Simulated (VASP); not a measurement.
## Mg3CdSe2O2: single point with PBE

Mg3CdSe2O2:

```xyz
8
Lattice="3.8889 0.0000 0.0000 0.0000 3.8889 0.0000 0.0000 0.0000 9.8100" Properties=species:S:1:pos:R:3 pbc="T T T"
Mg    0.0000    0.0000    4.9050
Mg    1.9444    1.9444    3.4141
Mg    1.9444    1.9444    6.3959
Cd    0.0000    0.0000    0.0000
Se    1.9444    0.0000    1.7722
Se    0.0000    1.9444    8.0377
O     1.9444    0.0000    5.5118
O     0.0000    1.9444    4.2981
```

The cell was built by a generator and needn't be a form met in nature.

| Property | Result |
| --- | --- |
| Program | VASP 6.6.1 |
| Task | single point |
| Functional | PBE |
| Potentials or basis | VASP PAW PBE potentials, release 64 (Mg, Cd, Se, O) |
| Cutoff | 520 eV |
| k mesh | 5 × 5 × 2 |
| Occupations | gaussian, width 0.05 eV |
| Spin | no spin polarisation |
| Further INCAR settings | PREC = Normal; LREAL = Auto; ALGO = Fast; EDIFF = 1e-05 |

```yaml
Pressure: 0.0 GPa
Largest_force: 0.011 eV/Å
Band_gap_on_the_k_mesh: 1.09 eV, indirect (least direct gap 1.16 eV)
```

Forces on the atoms (eV/Å):
```
Mg   0.000  0.000  0.000
Mg   0.000  0.000 -0.006
Mg   0.000  0.000  0.006
Cd   0.000  0.000  0.000
Se   0.000  0.000  0.002
Se   0.000  0.000 -0.002
O    0.000  0.000  0.011
O    0.000  0.000 -0.011
```

Levels at points of the mesh, in eV from the valence-band top:
```
           k point  band 17  band 18  band 19  band 20  band 21  band 22  band 23  band 24  band 25  band 26
(0.00, 0.00, 0.00)    -1.08    -0.82    -0.82    -0.07    -0.07     1.09     4.12     4.23     5.15     5.58
(0.00, 0.00, 0.50)    -2.24    -0.82    -0.82    -0.06    -0.06     2.53     2.69     4.44     5.04     5.41
```

Wall time 20 s on 1 thread of Intel(R) Xeon(R) Platinum 8375C CPU @ 2.90GHz (Ice Lake) (shared host), peak memory 0.19 GiB.

Caveat: an odd mesh through Γ misses points on the zone boundary, where band edges often lie.

Refining the calculation:

The output of the VASP run above holds a warning:

```
You have a (more or less) 'small supercell' and for smaller cells
it is recommended to use the reciprocal-space projection scheme!
The real-space optimization is not efficient for small cells and it
is also less accurate ...
Therefore, set LREAL=.FALSE. in the INCAR file.
```

LREAL = Auto evaluates the projectors on a real-space grid. That approximation is meant to save time in large cells, and LREAL = .FALSE. avoids its error.

So the calculation was run again with this line in the INCAR, and nothing else changed:

```
LREAL = .FALSE.
```

The warning no longer appears.

|  | first run | second run |
| --- | --- | --- |
| gap on the k mesh (eV) | 1.09 | 1.09 |
| largest force on an atom (eV/Å) | 0.011 | 0.007 |

Here the changes are small in absolute terms, which could only be known by checking.

Both runs used VASP 6.6.1, the later one in a build with local bug fixes. The second took 28 s on one core of an Intel Xeon Platinum 8259CL, on a shared host.

Command line:

```sh
cat potpaw_PBE.64/Mg/POTCAR potpaw_PBE.64/Cd/POTCAR potpaw_PBE.64/Se/POTCAR potpaw_PBE.64/O/POTCAR > POTCAR
mpirun -np 1 vasp_std > vasp.out
```
